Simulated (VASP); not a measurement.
# SnO (P4/nmm) in VASP: further runs, part 2 of 2

VASP 6.6.1. The steps go on from the part before.

## Step 4: G0W0 quasiparticle levels, PBE

POSCAR

```
SnO
1.0
    3.8136952200      0.0000000000      0.0000000000
    0.0000000000      3.8136952200      0.0000000000
    0.0000000000      0.0000000000      4.8869133000
Sn O
2 2
Direct
    0.5000000000      0.0000000000      0.7646261400
    0.0000000000      0.5000000000      0.2353738600
    0.0000000000      0.0000000000      0.0000000000
    0.5000000000      0.5000000000      0.0000000000
```

INCAR.step1

```
SYSTEM = SnO
ALGO = Normal
EDIFF = 1E-8
ENCUT = 500
GGA = PE
ISMEAR = 0
LASPH = .True.
LCHARG = .False.
LREAL = .False.
LWAVE = .True.
NELM = 100
PREC = Accurate
SIGMA = 0.01
```

INCAR.step2

```
SYSTEM = SnO
ALGO = Exact
EDIFF = 1E-8
ENCUT = 500
GGA = PE
ISMEAR = 0
ISTART = 1
LASPH = .True.
LCHARG = .False.
LOPTICS = .True.
LREAL = .False.
LWAVE = .True.
NBANDS = 232
NELM = 1
PREC = Accurate
SIGMA = 0.01
```

INCAR.step3

```
SYSTEM = SnO
ALGO = EVGW0
EDIFF = 1E-8
ENCUT = 500
ENCUTGW = 120.0
GGA = PE
ISMEAR = 0
ISTART = 1
LASPH = .True.
LCHARG = .False.
LREAL = .False.
LWAVE = .False.
NBANDS = 232
NBANDSGW = 28
NELMGW = 1
NOMEGA = 96
OMEGAMAX = 20
PREC = Accurate
PRECFOCK = Fast
SIGMA = 0.01
```

KPOINTS

```
k-points
0
Gamma
  4 4 4
  0 0 0
```

Potentials or basis: VASP PAW PBE potentials, release 64 (Sn_d_GW, O_GW).

Launch:

```sh
cat potpaw_PBE.64/Sn_d_GW/POTCAR potpaw_PBE.64/O_GW/POTCAR > POTCAR
cp INCAR.step1 INCAR
mpirun -np 1 vasp_std > vasp.out
cp INCAR.step2 INCAR
mpirun -np 1 vasp_std > vasp.out
cp INCAR.step3 INCAR
mpirun -np 1 vasp_std > vasp.out
```

OUTCAR:

```text
SYSTEM = SnO
   EDIFF = 1E-8
   ENCUT = 500
   ENCUTGW = 120.0
   GGA = PE
   ISMEAR = 0
   ISTART = 1
   LASPH = .True.
   LREAL = .False.
   NELMGW = 1
   PREC = Accurate
   PRECFOCK = Fast

 ion  position               nearest neighbor table
   1  0.500  0.000  0.765-   3 2.23   4 2.23   4 2.23   3 2.23
   2  0.000  0.500  0.235-   3 2.23   4 2.23   3 2.23   4 2.23
   3  0.000  0.000  0.000-   1 2.23   2 2.23   2 2.23   1 2.23
   4  0.500  0.500  0.000-   1 2.23   2 2.23   1 2.23   2 2.23

  LATTYP: Found a simple tetragonal cell.
 ALAT       =     3.8136952200
 C/A-ratio  =     1.2814116016

  Lattice vectors:

 A1 = (   3.8136952200,   0.0000000000,   0.0000000000)
 A2 = (   0.0000000000,   3.8136952200,   0.0000000000)
 A3 = (   0.0000000000,   0.0000000000,   4.8869133000)

Analysis of symmetry for initial positions (statically):
=====================================================================
 Subroutine PRICEL returns:
 Original cell was already a primitive cell.

 Routine SETGRP: Setting up the symmetry group for a
 simple tetragonal supercell.

 Subroutine GETGRP returns: Found 16 space group operations
 (whereof  8 operations were pure point group operations)
 out of a pool of 16 trial point group operations.

The static configuration has the point symmetry D_2d.
 The point group associated with its full space group is D_4h.

Analysis of symmetry for dynamics (positions and initial velocities):
=====================================================================
 Subroutine PRICEL returns:
 Original cell was already a primitive cell.

 Routine SETGRP: Setting up the symmetry group for a
 simple tetragonal supercell.

 Subroutine GETGRP returns: Found 16 space group operations
 (whereof  8 operations were pure point group operations)
 out of a pool of 16 trial point group operations.
[... 88 lines left out ...]
   NGXF,Y,Z  is equivalent  to a cutoff of  24.41, 24.41, 24.49 a.u.
 SYSTEM =  SnO
   PREC   = accura    normal or accurate (medium, high low for compatibility)
   ISTART =      1    job   : 0-new  1-cont  2-samecut
   ICHARG =      0    charge: 1-file 2-atom 10-const
   ISPIN  =      1    spin polarized calculation?
   LNONCOLLINEAR =      F non collinear calculations
   LSORBIT =      F    spin-orbit coupling
   LASPH  =      T    aspherical Exc in radial PAW
   ENCUT  =  500.0 eV  36.75 Ry    6.06 a.u.   6.95  6.95  8.91*2*pi/ulx,y,z
   NELM   =     60;   NELMIN=  2; NELMDL=  0     # of ELM steps
   EDIFF  = 0.1E-07   stopping-criterion for ELM
   LREAL  =      F    real-space projection
   EDIFFG = 0.1E-06   stopping-criterion for IOM
   NSW    =      0    number of steps for IOM
   IBRION =     -1    ionic relax: 0-MD 1-quasi-New 2-CG
   NFREE  =      0    steps in history (QN), initial steepest desc. (CG)
   ISIF   =      0    stress and relaxation
   ISYM   =      3    0-nonsym 1-usesym 2-fastsym
   POTIM  = 0.5000    time-step for ionic-motion
   TEBEG  =    0.0;   TEEND  =   0.0 temperature during run
   PSTRESS=    0.0 pullay stress
   NELECT =      40.0000    total number of electrons
   NUPDOWN=      -1.0000    fix difference up-down
   EMIN   =  10.00;   EMAX   =-10.00  energy-range for DOS
   EFERMI =   0.00;   METHOD = LEGACY
   ISMEAR =     0;   SIGMA  =   0.01  broadening in eV -4-tet -1-fermi 0-gaus
   EFERMI_NEDOS =   21; number of points for ismear=-14 and -15
   IALGO  =     38    algorithm
   IMIX   =      4    mixing-type and parameters
     AMIX     =   0.40;   BMIX     =  1.00
     AMIX_MAG =   1.60;   BMIX_MAG =  1.00
  volume/ion in A,a.u.               =      17.77       119.91
  Fermi-wavevector in a.u.,A,eV,Ry     =   1.351614  2.554180 24.855939  1.826860
  Thomas-Fermi vector in A             =   2.479021
   LORBIT       =      0    0 simple, 1 ext, 2 COOP (PROOUT), +10 PAW based schemes
   GGA     = PE    functional components
   LHFCALC =     T    Hartree Fock is set to
   PRECFOCK=fast      Normal, Fast or Accurate (Low or Medium for compatibility)
   ENCUT4O =  -1.0   cutoff for four orbital integrals eV
   NKREDX  =     1    reduce k-point grid by
   NKREDY  =     1    reduce k-point grid by
   NKREDZ  =     1    reduce k-point grid by
   AEXX    =    1.0000 exact exchange contribution
   HFSCREEN=    0.0000 screening length (either q_TF or 0.3 A-1)
   HFSCREENC=   0.0000 screening length for correlation (either q_TF or 0.3 A-1)
   ENCUTFOCK=  -1.0 apply spherical cutoff to Coloumb kernel
   IVDW    =     0    specifies the selected vdW correction
   LEPSILON=     F    determine dielectric tensor
   LRPA    =     F    only Hartree local field effects (RPA)
   LRPAFORCE           =     F    calculate RPA forces
   ENCUTGW             = 120.0    cutoff for response function in eV
   ENCUTGWSOFT         =  96.0    soft cutoff for Coulomb kernel in GW response function in eV
   ENCUTLF             =  -1.0    cutoff for local field effects
   NELMGW              =     1    number of iterations in solving QP/BSE equation
   NELMHF              =     1    number of iterations in the inner HF iteration
   NKREDLFX            =     1    NKREDLFY  =   1   NKREDLFZ  =   1
 non-spin polarized calculation
 Gauss-broadening in eV      SIGMA  =   0.01
  energy-cutoff  :      500.00
  volume of cell :       71.08
 maximum number of plane-waves:      1828
 NGX is ok and might be reduce to    28
  NGX = 16; NGY = 16; NGZ = 20
   NGX = 13   NGY = 13   NGZ = 17
 maximum number of plane-waves:       225
 NGX is ok and might be reduce to    14

 QP shifts <psi_nk| G(iteration)W_0 |psi_nk>: iteration 1
 for sc-GW calculations column KS-energies equals QP-energies in previous step
 and V_xc(KS)=  KS-energies - (<T + V_ion + V_H > + <T+V_H+V_ion>^1  + <V_x>^1)

 k-point   1 :       0.0000    0.0000    0.0000
  band No.  KS-energies  QP-energies   sigma(KS)   V_xc(KS)     V^pw_x(r,r')   Z            occupation Imag(sigma)

      1     -16.8222     -19.2151     -21.0410     -17.5351     -27.6371       0.6825       2.0000       0.4309
      2     -16.3888     -19.1643     -21.3819     -17.4868     -27.1722       0.7126       2.0000       0.3413
      3     -16.3834     -19.1255     -21.3241     -17.4612     -27.1076       0.7099       2.0000       0.3377
      4     -16.3834     -19.1255     -21.3241     -17.4612     -27.1076       0.7099       2.0000       0.3377
      5     -16.3475     -19.0598     -21.3147     -17.4800     -27.0193       0.7073       2.0000       0.2480
      6     -16.3302     -19.0433     -21.2808     -17.4360     -27.0061       0.7057       2.0000       0.2824
[... 564 lines left out ...]
     27      15.1851      15.4368      -9.6000      -9.9251      -4.1430       0.7742       0.0000      -0.3313
     28      15.1851      15.4368      -9.6000      -9.9251      -4.1430       0.7742       0.0000      -0.3313
```

OUTCAR.step1:

```text
SYSTEM = SnO
   EDIFF = 1E-8
   ENCUT = 500
   GGA = PE
   ISMEAR = 0
   LASPH = .True.
   LREAL = .False.
   NELM = 100
[... 707 lines left out ...]
      0.00000      1.90685      1.15025        -0.000000      0.000000      0.358241
      0.00000      0.00000      0.00000        -0.000000      0.000000      0.000000
      1.90685      1.90685      0.00000        -0.000000     -0.000000      0.000000
 -----------------------------------------------------------------------------------
    total drift:                                0.000000      0.000000      0.000000

  FREE ENERGIE OF THE ION-ELECTRON SYSTEM (eV)
  ---------------------------------------------------
  free  energy   TOTEN  =       -22.7499953130 eV

  energy  without entropy=      -22.7499953130  energy(sigma->0) =      -22.74999531
```

Wall time 24 min (1 thread of Intel Xeon 6975P-C (Granite Rapids), shared host); peak memory 1.4 GiB.

Results:

```
Quasiparticle gap                                   : 0.43 eV
Least direct quasiparticle gap                      : 2.67 eV
Band gap of the starting levels on the mesh         : 0.15 eV
Least direct gap of the starting levels on the mesh : 2.05 eV
```

Caveat: the k points lie up to 0.41 Å⁻¹ apart; the cutoff is under 1.25 times the usual one of these potentials, so pressure, stress and relaxed cells hold a basis-set (Pulay) error; screening cutoff and mesh are small and nothing is extrapolated, so the quasiparticle values aren't converged; spin-orbit coupling is left out, which moves the levels of the heavy elements.

## Step 5: Electric field gradients, PBE

INCAR

```
PREC = Accurate
ENCUT = 520
EDIFF = 1E-8
ISMEAR = -1
SIGMA = 0.05
LREAL = F
LASPH = T
NELM = 100
ALGO = Normal
ISIF = 2
LWAVE = F
LCHARG = F
GGA = PE
LEFG = T
NBANDS = 28
```

KPOINTS

```
Automatic mesh
0
Gamma
  7 7 6
```

POSCAR is that of step 4.

Potentials or basis: VASP PAW PBE potentials, release 64 (Sn_d, O).

Launch:

```sh
cat potpaw_PBE.64/Sn_d/POTCAR potpaw_PBE.64/O/POTCAR > POTCAR
mpirun -np 1 vasp_std > vasp.out
```

OUTCAR:

```text
PREC = Accurate
   ENCUT = 520
   EDIFF = 1E-8
   ISMEAR = -1
   LREAL = F
   LASPH = T
   NELM = 100
   ISIF = 2
   GGA = PE

 ion  position               nearest neighbor table
   1  0.500  0.000  0.765-   3 2.23   4 2.23   4 2.23   3 2.23   2 3.54   2 3.54   2 3.54   2 3.54
                             2 3.74   2 3.74   2 3.74   2 3.74
   2  0.000  0.500  0.235-   3 2.23   4 2.23   3 2.23   4 2.23   1 3.54   1 3.54   1 3.54   1 3.54
                             1 3.74   1 3.74   1 3.74   1 3.74
   3  0.000  0.000  0.000-   1 2.23   2 2.23   2 2.23   1 2.23
   4  0.500  0.500  0.000-   1 2.23   2 2.23   1 2.23   2 2.23

  LATTYP: Found a simple tetragonal cell.
 ALAT       =     3.8136952200
 C/A-ratio  =     1.2814116016

  Lattice vectors:

 A1 = (   3.8136952200,   0.0000000000,   0.0000000000)
 A2 = (   0.0000000000,   3.8136952200,   0.0000000000)
 A3 = (   0.0000000000,   0.0000000000,   4.8869133000)

Analysis of symmetry for initial positions (statically):
=====================================================================
 Subroutine PRICEL returns:
 Original cell was already a primitive cell.

 Routine SETGRP: Setting up the symmetry group for a
 simple tetragonal supercell.

 Subroutine GETGRP returns: Found 16 space group operations
 (whereof  8 operations were pure point group operations)
 out of a pool of 16 trial point group operations.

The static configuration has the point symmetry D_2d.
 The point group associated with its full space group is D_4h.

Analysis of symmetry for dynamics (positions and initial velocities):
=====================================================================
 Subroutine PRICEL returns:
 Original cell was already a primitive cell.

 Routine SETGRP: Setting up the symmetry group for a
 simple tetragonal supercell.

 Subroutine GETGRP returns: Found 16 space group operations
 (whereof  8 operations were pure point group operations)
 out of a pool of 16 trial point group operations.

The dynamic configuration has the point symmetry D_2d.
 The point group associated with its full space group is D_4h.

 Subroutine INISYM returns: Found 16 space group operations
 (whereof  8 operations are pure point group operations),
 and found     1 'primitive' translations

----------------------------------------------------------------------------------------

                                     Primitive cell

  volume of cell :      71.0766

  direct lattice vectors                    reciprocal lattice vectors
     3.813695220  0.000000000  0.000000000     0.262212878  0.000000000  0.000000000
     0.000000000  3.813695220  0.000000000     0.000000000  0.262212878  0.000000000
     0.000000000  0.000000000  4.886913300     0.000000000  0.000000000  0.204628144

  length of vectors
     3.813695220  3.813695220  4.886913300     0.262212878  0.262212878  0.204628144

  position of ions in fractional coordinates (direct lattice)
     0.500000000  0.000000000  0.764626140
[... 95 lines left out ...]
   EMIN   =  10.00;   EMAX   =-10.00  energy-range for DOS
   EFERMI =   0.00;   METHOD = LEGACY
   ISMEAR =    -1;   SIGMA  =   0.05  broadening in eV -4-tet -1-fermi 0-gaus
   EFERMI_NEDOS =   21; number of points for ismear=-14 and -15
   IALGO  =     38    algorithm
   IMIX   =      4    mixing-type and parameters
     AMIX     =   0.40;   BMIX     =  1.00
     AMIX_MAG =   1.60;   BMIX_MAG =  1.00
  volume/ion in A,a.u.               =      17.77       119.91
  Fermi-wavevector in a.u.,A,eV,Ry     =   1.351614  2.554180 24.855939  1.826860
  Thomas-Fermi vector in A             =   2.479021
   LORBIT       =      0    0 simple, 1 ext, 2 COOP (PROOUT), +10 PAW based schemes
   GGA     = PE    functional components
   LHFCALC =     F    Hartree Fock is set to
   AEXX    =    0.0000 exact exchange contribution
   IVDW    =     0    specifies the selected vdW correction
   LEPSILON=     F    determine dielectric tensor
   LRPA    =     F    only Hartree local field effects (RPA)
 non-spin polarized calculation
  energy-cutoff  :      520.00
  volume of cell :       71.08
 maximum number of plane-waves:      1930
   NGX = 15   NGY = 15   NGZ = 19

 number of electron      39.9999978 magnetization

 Free energy of the ion-electron system (eV)
  ---------------------------------------------------
  ext. energy  EPLUGINS =         0.00000000
  ---------------------------------------------------
  free energy    TOTEN  =       -22.68528430 eV

  energy without entropy =      -22.68500023  energy(sigma->0) =      -22.68514227

 E-fermi :   7.1969     XC(G=0): -10.1724

 val. band max:        7.0073067775   @ k =   0.0000   0.0000   0.0000
 cond. band min:       7.3920960516   @ k =   0.4286   0.4286   0.0000
 fundamental gap:      0.3847892741
 Fermi energy:         7.1969245729

 k-point     1 :       0.0000    0.0000    0.0000
  band No.  band energies     occupation
      1     -14.9958      2.00000
      2     -14.5605      2.00000
      3     -14.5604      2.00000
      4     -14.5604      2.00000
      5     -14.5182      2.00000
      6     -14.5082      2.00000
[... 733 lines left out ...]
     27      15.8071      0.00000
     28      16.6623      0.00000

 [... further k-points ...]

------------------------ aborting loop because EDIFF is reached ----------------------------------------

  FORCE on cell =-STRESS in cart. coord.  units (eV):
  Direction    XX          YY          ZZ          XY          YZ          ZX
  --------------------------------------------------------------------------------------
  -------------------------------------------------------------------------------------
  Total        1.8347545      1.8347545      1.4313517      0.0000000      0.0000000      0.0000000
  in kB       41.3582294     41.3582294     32.2649025      0.0000000      0.0000000      0.0000000
  external PRESSURE =      38.3271204 kB  Pullay stress =       0.0000000 kB

 VOLUME and BASIS-vectors are now :
 -----------------------------------------------------------------------------
  energy-cutoff  :      520.00
  volume of cell :       71.08
      direct lattice vectors                 reciprocal lattice vectors
     3.813695220  0.000000000  0.000000000     0.262212878  0.000000000  0.000000000
     0.000000000  3.813695220  0.000000000     0.000000000  0.262212878  0.000000000
     0.000000000  0.000000000  4.886913300     0.000000000  0.000000000  0.204628144

 POSITION                                       TOTAL-FORCE (eV/Angst)
 -----------------------------------------------------------------------------------
      1.90685      0.00000      3.73666         0.000000      0.000000     -0.456946
      0.00000      1.90685      1.15025        -0.000000      0.000000      0.456946
      0.00000      0.00000      0.00000         0.000000      0.000000      0.000000
      1.90685      1.90685      0.00000         0.000000     -0.000000      0.000000
 -----------------------------------------------------------------------------------
    total drift:                                0.000000      0.000000      0.000000

  FREE ENERGIE OF THE ION-ELECTRON SYSTEM (eV)
  ---------------------------------------------------
  free  energy   TOTEN  =       -22.6852843016 eV

  energy  without entropy=      -22.6850002305  energy(sigma->0) =      -22.68514227

 Electric field gradients (V/A^2)
---------------------------------------------------------------------
 ion       V_xx      V_yy      V_zz      V_xy      V_xz      V_yz
---------------------------------------------------------------------
   1      82.411    82.411  -164.821    -0.000     0.000    -0.000
   2      82.411    82.411  -164.821     0.000     0.000     0.000
   3      -0.303    -0.303     0.607     0.000    -0.000    -0.000
   4      -0.303    -0.303     0.607     0.000    -0.000    -0.000
---------------------------------------------------------------------

 Electric field gradients after diagonalization (V/A^2)
 (convention: |V_zz| > |V_xx| > |V_yy|)
----------------------------------------------------------------------
 ion       V_xx      V_yy      V_zz     asymmetry (V_yy - V_xx)/ V_zz
----------------------------------------------------------------------
   1      82.411    82.411  -164.821       0.000
   2      82.411    82.411  -164.821       0.000
   3      -0.303    -0.303     0.607       0.000
   4      -0.303    -0.303     0.607       0.000
----------------------------------------------------------------------

           NMR quadrupolar parameters

 Cq : quadrupolar parameter    Cq=e*Q*V_zz/h
 eta: asymmetry parameters     (V_yy - V_xx)/ V_zz
 Q  : nuclear electric quadrupole moment in mb (millibarn)
----------------------------------------------------------------------
 ion       Cq(MHz)       eta       Q (mb)
----------------------------------------------------------------------
   1      -0.399       0.000       1.000
   2      -0.399       0.000       1.000
   3       0.001       0.000       1.000
   4       0.001       0.000       1.000
----------------------------------------------------------------------
```

OSZICAR:

```text
N       E                     dE             d eps       ncg     rms          rms(c)
DAV:   1     0.416142932239E+03    0.41614E+03   -0.19899E+04  2332   0.217E+03
DAV:   2     0.378166570005E+02   -0.37833E+03   -0.36325E+03  2324   0.544E+02
DAV:   3    -0.232422648520E+02   -0.61059E+02   -0.59674E+02  2528   0.181E+02
[... 10 lines left out ...]
DAV:  14    -0.226852840542E+02   -0.65323E-07   -0.42998E-06  2424   0.120E-02    0.363E-03
DAV:  15    -0.226852841507E+02   -0.96476E-07   -0.14240E-07  2640   0.299E-03    0.225E-03
DAV:  16    -0.226852842872E+02   -0.13652E-06   -0.98052E-08  2212   0.256E-03    0.322E-04
DAV:  17    -0.226852843199E+02   -0.32740E-07   -0.92887E-09  1604   0.921E-04    0.132E-04
DAV:  18    -0.226852842970E+02    0.22915E-07   -0.24383E-09  1156   0.578E-04    0.539E-05
DAV:  19    -0.226852843016E+02   -0.46311E-08   -0.87796E-10  1136   0.288E-04
   1 F= -.22685284E+02 E0= -.22685142E+02  d E =-.284071E-03
```

It took 2 min on 1 thread of Intel Xeon 8259CL, shared host; peak memory 0.21 GiB.

What came out:

- Free energy: -22.6853 eV
- Pressure: 3.8 GPa
- Largest force: 0.457 eV/Å
- Band gap on the k mesh: 0.38 eV (least direct gap 2.05 eV)
- Largest electric field gradient by atom: Sn -164.8; O +0.6 V/Å²

Forces on the atoms (eV/Å):
```
Sn   0.000  0.000 -0.457
Sn   0.000  0.000  0.457
O    0.000  0.000  0.000
O    0.000  0.000  0.000
```

Stress tensor (GPa, compression positive):
```
4.14 0.00 0.00
0.00 4.14 0.00
0.00 0.00 3.23
```

Electric field gradients, principal values (V/Å²):
| atom | least | middle | greatest (by size) |
| --- | --- | --- | --- |
| 1 Sn | 82.411 | 82.411 | -164.821 |
| 2 Sn | 82.411 | 82.411 | -164.821 |
| 3 O | -0.303 | -0.303 | 0.607 |
| 4 O | -0.303 | -0.303 | 0.607 |

Caveat: the cell stands under pressure; semilocal functionals underestimate gaps, and a narrow one can read as zero; without QUAD_EFG the Cq values of the log hold for a quadrupole moment of 1 mb, not for the nuclei; spin-orbit coupling is left out, which moves the levels of the heavy elements.

Follow-up:

There is a warning in the output of one of the VASP runs behind these results (SnO, GW on PBE, 4×4×4 mesh):

```
Automatic setting of frequency mesh for GW failed. Frequency mesh
properly not suitable for determining QP energies. Consider
increasing number of kpoints.
```

The frequency grid, with NOMEGA = 96 and OMEGAMAX = 20, is too coarse for a Kohn–Sham gap of 0.15 eV. The warning speaks of k-points, but it appears when OMEGAMAX/NOMEGA is more than about half the Kohn–Sham gap, and a denser frequency grid ends it on the same k mesh.

The run was repeated with this line in the INCAR, and nothing else changed:

```
NOMEGA = 288
```

The warning no longer appears. A third run, with NOMEGA = 432, tests whether that is enough.

|  | first run | second run | third run |
| --- | --- | --- | --- |
| quasiparticle gap (eV) | 0.43 | 0.41 | 0.41 |
| least direct quasiparticle gap (eV) | 2.67 | 2.66 | 2.66 |

Here the coarse grid did little harm: the three values of the gap lie within 0.02 eV, and those of the direct gap within 0.01 eV. That could only be known by checking. The k mesh, the bands and the response cutoff are unchanged, so this says nothing about their convergence.

All runs used VASP 6.6.1, the later ones in a build with local bug fixes that don't change this comparison. The second took 25 min on one core of an Intel Xeon 6975P-C, on a shared host.
